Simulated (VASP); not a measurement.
Input of a VASP 6.6.1 run:

INCAR

```
SYSTEM = Os
  ALGO = Fast
  EDIFF = 1E-6
  EDIFFG = -0.04
  ENCUT = 600
  GGA = PE
  IBRION = 2
  ISIF = 3
  ISMEAR = 0
  LASPH = .TRUE.
  LCHARG = .FALSE.
  LREAL = .FALSE.
  LWAVE = .FALSE.
  NELM = 80
  NSW = 90
  PREC = Accurate
  SIGMA = 0.1
```

Contents of KPOINTS:

```
k-points
0
G
  6 6 4
  0 0 0
```

The input POSCAR:

```
Os
1.0
    2.5527705329     -1.6871860380      0.0000000000
    2.5527705329      1.6871860380      0.0000000000
    0.0000000000      0.0000000000      6.8824523259
Os
4
Direct
    0.8500000000      0.1500000000      0.1170000000
    0.6500000000      0.3500000000      0.6170000000
    0.1500000000      0.8500000000      0.8830000000
    0.3500000000      0.6500000000      0.3830000000
```

Potentials or basis: VASP PAW PBE potentials, release 64 (Os).

Launch:

```bash
$ cat potpaw_PBE.64/Os/POTCAR > POTCAR
$ mpirun -np 1 vasp_std > vasp.out
```

**Question.** Estimate the relaxed cell.

**Answer.** a = 2.737 Å, b = 2.737 Å, c = 7.661 Å, α = 90.00°, β = 90.00°, γ = 89.86°.

**Question.** Predict the space group after relaxing (to 0.1 Å).

**Answer.** Fm-3m (No. 225).

**Question.** Estimate the relaxed volume.

**Answer.** 14.35 Å³/atom.

Forces in eV/Å, atoms in the order of the input:
```
Os   0.000  0.033 -0.003
Os   0.000 -0.033 -0.003
Os   0.000 -0.033  0.003
Os   0.000  0.033  0.003
```

Caveat: the k points lie up to 0.38 Å⁻¹ apart in the final cell; the highest band isn't always empty, so the run may have too few bands.

Timing: the PBE cell relaxation behind this (4 atoms in its input) took 25 min of wall time on one MPI rank of Intel Xeon Platinum 8488C (Sapphire Rapids). The host was shared with other jobs, which can slow a run.

Checking the settings:

There is a warning in the output of the VASP run above:

```
Your highest band is occupied at some k-points! Unless you are
performing a calculation for an insulator or semiconductor, without
unoccupied bands, you have included TOO FEW BANDS!! Please increase
the parameter NBANDS in file INCAR to ensure that the highest band
is unoccupied at all k-points. It is always recommended to include
a few unoccupied bands to accelerate the convergence of
molecular-dynamics runs (even for insulators or semiconductors),
since the presence of unoccupied bands improves wavefunction
prediction and helps to suppress 'band-crossings'.
```

With 20 bands the highest one wasn't always empty. A run without an empty band can't tell whether further states should be occupied, and if they should, its results are off.

So the calculation was run again with this line in the INCAR, and nothing else changed:

```
NBANDS = 28
```

The warning no longer appears.

|  | first run | second run |
| --- | --- | --- |
| relaxed volume per atom (Å³) | 14.35 | 14.35 |
| relaxed length of the first cell vector (Å) | 2.737 | 2.738 |
| relaxed length of the third cell vector (Å) | 7.661 | 7.661 |

Here the values hardly move, which could only be known by checking.

Both runs used VASP 6.6.1, the later one in a build with local bug fixes. The second took 14 min on one core of an Intel Xeon 6975P-C, on a shared host.
